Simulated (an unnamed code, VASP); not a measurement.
# AlN (AlN (F-43m)): VASP beside the unnamed code, part 2 of 2

Wanted: the spread between two codes on one cell, functional and k mesh. The cell is generated by rule, not measured, and may not be a known phase. The cell is taken from a series of runs on this material, whose earlier steps may have relaxed, scaled, displaced or heated it; both programs get it as it stands.

VASP 6.6.1 and the unnamed code.

So far. Step 3 (VASP: single point, r2SCAN, pair 1): The run ends at a pressure of 23.47 GPa.

**5. VASP: single point, r2SCAN, pair 2**

Level of this step: r2SCAN; plane waves and PAW (Al, N); invented cell (VASP).

With cell and atoms fixed, the geometry can't cause a difference; cores, projectors, grids and the points listed under the comparison can. This pair takes another cell of the material, with 54 atoms against 2 for the pair before.

The input, INCAR:

```
SYSTEM = AlN
PREC = Accurate
ENCUT = 580
EDIFF = 1E-06
NELM = 120
ISMEAR = -1
SIGMA = 0.01
LREAL = Auto
ALGO = Normal
METAGGA = R2SCAN
LASPH = .TRUE.
NBANDS = 152
LORBIT = 11
LWAVE = .FALSE.
LCHARG = .FALSE.
ISIF = 2
ISYM = 2
GGA_COMPAT = .FALSE.
EFERMI = MIDGAP
LMIXTAU = .TRUE.
NCORE = 2
```

The input, POSCAR:

```
AlN
1.0
    0.0000000000      6.3575641672      6.3575641672
    6.3575641672      0.0000000000      6.3575641672
    6.3575641672      6.3575641672      0.0000000000
Al N
27 27
Direct
    0.0000000000      0.0000000000      1.0000000000
    0.0000000000      0.0000000000      0.3333333333
    0.0000000000      0.0000000000      0.6666666667
    0.0000000000      0.3333333333      1.0000000000
    0.0000000000      0.3333333333      0.3333333333
    0.0000000000      0.3333333333      0.6666666667
    0.0000000000      0.6666666667      1.0000000000
    0.0000000000      0.6666666667      0.3333333333
    0.0000000000      0.6666666667      0.6666666667
    0.3333333333      0.0000000000      1.0000000000
    0.3333333333      0.0000000000      0.3333333333
    0.3333333333      0.0000000000      0.6666666667
    0.3333333333      0.3333333333      1.0000000000
    0.3333333333      0.3333333333      0.3333333333
    0.3333333333      0.3333333333      0.6666666667
    0.3333333333      0.6666666667      1.0000000000
    0.3333333333      0.6666666667      0.3333333333
    0.3333333333      0.6666666667      0.6666666667
    0.6666666667      0.0000000000      1.0000000000
    0.6666666667      0.0000000000      0.3333333333
    0.6666666667      0.0000000000      0.6666666667
    0.6666666667      0.3333333333      1.0000000000
    0.6666666667      0.3333333333      0.3333333333
    0.6666666667      0.3333333333      0.6666666667
    0.6666666667      0.6666666667      1.0000000000
    0.6666666667      0.6666666667      0.3333333333
    0.6666666667      0.6666666667      0.6666666667
    0.0833333333      0.0833333333      0.0833333333
    0.0833333333      0.0833333333      0.4166666667
    0.0833333333      0.0833333333      0.7500000000
    0.0833333333      0.4166666667      0.0833333333
    0.0833333333      0.4166666667      0.4166666667
    0.0833333333      0.4166666667      0.7500000000
    0.0833333333      0.7500000000      0.0833333333
    0.0833333333      0.7500000000      0.4166666667
    0.0833333333      0.7500000000      0.7500000000
    0.4166666667      0.0833333333      0.0833333333
    0.4166666667      0.0833333333      0.4166666667
    0.4166666667      0.0833333333      0.7500000000
    0.4166666667      0.4166666667      0.0833333333
    0.4166666667      0.4166666667      0.4166666667
    0.4166666667      0.4166666667      0.7500000000
    0.4166666667      0.7500000000      0.0833333333
    0.4166666667      0.7500000000      0.4166666667
    0.4166666667      0.7500000000      0.7500000000
    0.7500000000      0.0833333333      0.0833333333
    0.7500000000      0.0833333333      0.4166666667
    0.7500000000      0.0833333333      0.7500000000
    0.7500000000      0.4166666667      0.0833333333
    0.7500000000      0.4166666667      0.4166666667
    0.7500000000      0.4166666667      0.7500000000
    0.7500000000      0.7500000000      0.0833333333
    0.7500000000      0.7500000000      0.4166666667
    0.7500000000      0.7500000000      0.7500000000
```

The input, KPOINTS:

```
Points of the shifted mesh
1
Reciprocal
 0.2500000000  0.2500000000  0.2500000000 1
```

The projector-augmented-wave data sets are Al and N (PBE family, release 64).

The run is started by

```bash
$ mpirun -np 8 vasp_std
```

Numbers of over 12 decimals in the logs are rounded to 6 here.

The log of the run:

```text
[banner, memory and clock lines left out]
running    8 mpi-ranks, on    1 nodes
[...]
[... a notice as in an earlier step ...]

 LDA part: xc-table for (None), standard interpolation
 POSCAR, INCAR and KPOINTS ok, starting setup
[...]
entering main loop
       N       E                     dE             d eps       ncg     rms          rms(c)
DAV:   1     0.862494518141E+03    0.86249E+03   -0.11310E+05   304   0.147E+03
DAV:   2    -0.532670700425E+03   -0.13952E+04   -0.13293E+04   368   0.304E+02
DAV:   3    -0.632305196656E+03   -0.99634E+02   -0.98812E+02   368   0.878E+01
DAV:   4    -0.633603833912E+03   -0.12986E+01   -0.12963E+01   352   0.105E+01
[...]
DAV:  23    -0.512127779027E+03    0.94960E-05   -0.42394E-06   320   0.797E-03    0.398E-03
DAV:  24    -0.512127789844E+03   -0.10817E-04   -0.21493E-06   224   0.603E-03    0.171E-03
DAV:  25    -0.512127790624E+03   -0.78043E-06   -0.10232E-06   216   0.421E-03
   1 F= -.51212779E+03 E0= -.51212779E+03  d E =0.000000E+00
```

Parts of OUTCAR (step 5):

```text
  Total       73.9751448     73.9751448     73.9751448      0.0000000      0.0000000      0.0000000
  in kB      230.6185058    230.6185058    230.6185058      0.0000000      0.0000000      0.0000000
  external PRESSURE =     230.6185058 kB  Pullay stress =       0.0000000 kB

 POSITION                                       TOTAL-FORCE (eV/Angst)
 -----------------------------------------------------------------------------------
      0.00000      0.00000      0.00000         0.000000     -0.000000      0.000000
      2.11919      2.11919      0.00000         0.000000      0.000000      0.000000
      4.23838      4.23838      0.00000        -0.000000     -0.000000     -0.000000
      2.11919      0.00000      2.11919         0.000000      0.000000      0.000000
      4.23838      2.11919      2.11919        -0.000000     -0.000000      0.000000
      6.35756      4.23838      2.11919         0.000000      0.000000      0.000000
      4.23838      0.00000      4.23838         0.000000      0.000000      0.000000
      6.35756      2.11919      4.23838         0.000000     -0.000000     -0.000000
      8.47675      4.23838      4.23838         0.000000     -0.000000      0.000000
      0.00000      2.11919      2.11919        -0.000000      0.000000      0.000000
      2.11919      4.23838      2.11919         0.000000      0.000000      0.000000
      4.23838      6.35756      2.11919         0.000000     -0.000000      0.000000
      2.11919      2.11919      4.23838        -0.000000     -0.000000      0.000000
      4.23838      4.23838      4.23838         0.000000     -0.000000      0.000000
[...]
-----------------------------------------------------------------------------------
    total drift:                                0.000002      0.000002      0.000002

  FREE ENERGIE OF THE ION-ELECTRON SYSTEM (eV)
  ---------------------------------------------------
  free  energy   TOTEN  =      -512.1277906243 eV

  energy  without entropy=     -512.1277906243  energy(sigma->0) =     -512.12779062

[... 2 further parts left out ...]
[key lines of the parts left out:]
E-fermi :   9.2251
```

The run ends at a pressure of 23.06 GPa.

**6. The unnamed code: single point, r2SCAN, pair 2**

The same cell, functional, mesh and smearing now go to the unnamed code.

The cell is taken from a series of runs on this material, whose earlier steps may have relaxed, scaled, displaced or heated it; both programs get it as it stands.

The input, input.yaml:

```yaml
crystal:
  lattice:
    - [0.0, 6.3575641672, 6.3575641672]
    - [6.3575641672, 0.0, 6.3575641672]
    - [6.3575641672, 6.3575641672, 0.0]
  atoms:
    - { symbol: Al, position: [0.0, 0.0, 0.0] }
    - { symbol: "N", position: [0.0833333333, 0.0833333333, 0.0833333333] }
    - { symbol: Al, position: [0.0, 0.0, 0.3333333333] }
    - { symbol: "N", position: [0.0833333333, 0.0833333333, 0.4166666667] }
    - { symbol: Al, position: [0.0, 0.0, 0.6666666667] }
    - { symbol: "N", position: [0.0833333333, 0.0833333333, 0.75] }
    - { symbol: Al, position: [0.0, 0.3333333333, 0.0] }
    - { symbol: "N", position: [0.0833333333, 0.4166666667, 0.0833333333] }
    - { symbol: Al, position: [0.0, 0.3333333333, 0.3333333333] }
    - { symbol: "N", position: [0.0833333333, 0.4166666667, 0.4166666667] }
    - { symbol: Al, position: [0.0, 0.3333333333, 0.6666666667] }
    - { symbol: "N", position: [0.0833333333, 0.4166666667, 0.75] }
    - { symbol: Al, position: [0.0, 0.6666666667, 0.0] }
    - { symbol: "N", position: [0.0833333333, 0.75, 0.0833333333] }
    - { symbol: Al, position: [0.0, 0.6666666667, 0.3333333333] }
    - { symbol: "N", position: [0.0833333333, 0.75, 0.4166666667] }
    - { symbol: Al, position: [0.0, 0.6666666667, 0.6666666667] }
    - { symbol: "N", position: [0.0833333333, 0.75, 0.75] }
    - { symbol: Al, position: [0.3333333333, 0.0, 0.0] }
    - { symbol: "N", position: [0.4166666667, 0.0833333333, 0.0833333333] }
    - { symbol: Al, position: [0.3333333333, 0.0, 0.3333333333] }
    - { symbol: "N", position: [0.4166666667, 0.0833333333, 0.4166666667] }
    - { symbol: Al, position: [0.3333333333, 0.0, 0.6666666667] }
    - { symbol: "N", position: [0.4166666667, 0.0833333333, 0.75] }
    - { symbol: Al, position: [0.3333333333, 0.3333333333, 0.0] }
    - { symbol: "N", position: [0.4166666667, 0.4166666667, 0.0833333333] }
    - { symbol: Al, position: [0.3333333333, 0.3333333333, 0.3333333333] }
    - { symbol: "N", position: [0.4166666667, 0.4166666667, 0.4166666667] }
    - { symbol: Al, position: [0.3333333333, 0.3333333333, 0.6666666667] }
    - { symbol: "N", position: [0.4166666667, 0.4166666667, 0.75] }
    - { symbol: Al, position: [0.3333333333, 0.6666666667, 0.0] }
    - { symbol: "N", position: [0.4166666667, 0.75, 0.0833333333] }
    - { symbol: Al, position: [0.3333333333, 0.6666666667, 0.3333333333] }
    - { symbol: "N", position: [0.4166666667, 0.75, 0.4166666667] }
    - { symbol: Al, position: [0.3333333333, 0.6666666667, 0.6666666667] }
    - { symbol: "N", position: [0.4166666667, 0.75, 0.75] }
    - { symbol: Al, position: [0.6666666667, 0.0, 0.0] }
    - { symbol: "N", position: [0.75, 0.0833333333, 0.0833333333] }
    - { symbol: Al, position: [0.6666666667, 0.0, 0.3333333333] }
    - { symbol: "N", position: [0.75, 0.0833333333, 0.4166666667] }
    - { symbol: Al, position: [0.6666666667, 0.0, 0.6666666667] }
    - { symbol: "N", position: [0.75, 0.0833333333, 0.75] }
    - { symbol: Al, position: [0.6666666667, 0.3333333333, 0.0] }
    - { symbol: "N", position: [0.75, 0.4166666667, 0.0833333333] }
    - { symbol: Al, position: [0.6666666667, 0.3333333333, 0.3333333333] }
    - { symbol: "N", position: [0.75, 0.4166666667, 0.4166666667] }
    - { symbol: Al, position: [0.6666666667, 0.3333333333, 0.6666666667] }
    - { symbol: "N", position: [0.75, 0.4166666667, 0.75] }
    - { symbol: Al, position: [0.6666666667, 0.6666666667, 0.0] }
    - { symbol: "N", position: [0.75, 0.75, 0.0833333333] }
    - { symbol: Al, position: [0.6666666667, 0.6666666667, 0.3333333333] }
    - { symbol: "N", position: [0.75, 0.75, 0.4166666667] }
    - { symbol: Al, position: [0.6666666667, 0.6666666667, 0.6666666667] }
    - { symbol: "N", position: [0.75, 0.75, 0.75] }
basis:
  ecutwfc: 500
  xc_grid: 2
hamiltonian:
  xc: r2scan
  pseudopotentials: { kind: paw, paw: { folder: soft_1 } }
kpoints:
  mp_grid: { grid: [1, 1, 1], shift: [0.25, 0.25, 0.25] }
scf:
  occupations: { method: fermi_dirac, width: 0.01 }
  max_iter: 80
```

The run is started by

```bash
$ dft run input.yaml --threads 4 --pin off --max-ram 7536MiB --backend cpu --events-out ev --progress --plain --runs-dir out
```

The log of the run:

```text
[...]
Crystal: 54 atoms, lattice volume = 513.928 Å³
Basis set: ecut = 500 eV, 13107 PW (Γ), exchange–correlation on 144×144×144 points (8 copies of the dense FFT grid, shifted against one another)
Bands: 162, of which v1, the nominal top of the filled ones, is band 108 counted from 1 (107 counted from 0)
Symmetry: 162 space group operations
k-points: 1
[...]
SCF iter   8: F=-25062.080949 eV  HF=-25062.080949 eV  |F-HF|=8.73e-11  |Δ(HF+E_count)|=   1.49e-8  Δρ=5.10e-7  dr2=1.38e-9  dr2_τ=4.01e-11  ethr=2.18e-11  ⟨swp⟩=1.0  Hψ=413  notcnv=0
SCF 1 converged in 8 iterations: F = -25062.080949 eV  dr2 = 1.38e-9
[...]
SCF converged after 8 iterations
Free energy (F): -25062.080949 eV
[...]
Internal energy: -25062.080949 eV  (E = F + TS)
E sigma→0 (E₀):  -25062.080949 eV
Fermi energy:    10.320665 eV
[...]
```

It took 3.7 s on 4 threads of Intel Xeon Platinum 8488C (Sapphire Rapids), shared host; peak memory 1.1 GiB.

**7. Comparison**

What differs besides the data sets and the points named for the pairs above, as far as they apply: the cutoff is 500 eV in the unnamed code and 580 eV in VASP (PREC = Accurate, projectors in real space). Total energies have different zeros and are not compared.

Compared:

```csv
quantity,unnamed code,VASP,difference
gap on the k mesh (eV),5.288,5.287,+0.001
```

A gap on the mesh is an upper bound, since the band edges may lie between its points.

**8. What came out**

| Item | Value |
| --- | --- |
| difference in gap on the k mesh (single point, r2SCAN, pair 1) | -0.0091 eV |
| difference in gap on the k mesh (single point, r2SCAN, pair 2) | 7.0e-4 eV |

What this shows: The difference in gap on the k mesh is -0.0091 eV (single point, r2SCAN, pair 1), within the 0.08 eV picked in this series as the mark of a large difference. Such differences can come from data sets, numerical settings and the points named under the comparisons, not from the functional's error against experiment.

**Correction: the electronic cycle stopped too early**

The run discussed here is shown in an earlier part, not in this one.

The electronic cycle of VASP's single point of AlN at r2SCAN with 2 atoms ended like this:

```text
DAV:  18    -0.190596396652E+02   -0.34512E-05   -0.27234E-07   618   0.469E-03    0.384E-01
DAV:  19    -0.190596459440E+02   -0.62788E-05   -0.45027E-07   576   0.502E-03    0.383E-01
DAV:  20    -0.190596462144E+02   -0.27037E-06   -0.10295E-07   574   0.343E-03
```

It met EDIFF = 1e-06 eV while the density's residual, rms(c) in the last column, was still 0.038. EDIFF only tests the change in energy from one step to the next, and that can pause while the density is still moving.

The rerun has a tighter EDIFF. Changes to INCAR:

```diff
-EDIFF = 1E-06
+EDIFF = 1E-09
-NELM = 120
+NELM = 300
```

The runs of the test:

| run | EDIFF (eV) | last rms(c) | pressure (GPa) |
| --- | --- | --- | --- |
| first run | 1e-06 | 3.8e-02 | 23.47 |
| the same again | 1e-06 | 3.8e-02 | 23.47 |
| test | 1e-08 | 1.4e-06 | 22.78 |
| rerun | 1e-09 | 2.0e-07 | 22.78 |

The last step of the series changes these results by at most 0.01 GPa, which is about how well the rerun is converged in this setting. The first run was on 8 MPI ranks of Intel Xeon 6975P-C (Granite Rapids), shared host. The new runs used another build of VASP 6.6.1, on 8 MPI ranks of AMD EPYC (Zen 4) in a virtual machine, shared host.

The pressure goes from 23.47 to 22.78 GPa. These values supersede the first ones. Other numbers and conclusions above still rest on the first settings, and may be off too.

[Lines on the potential files, build, host, timing and source positions are cut from VASP's logs without a mark.]

[Logs are printed without paths, hosts, clocks, repeated set-up lines and the standing remarks that a program may print on its own settings, such as how far it seeks lower states.]

[Hosts, paths, dates, database ids (printed as entryN), source tags and the programs' standing remarks are cut or masked in the printed files.]
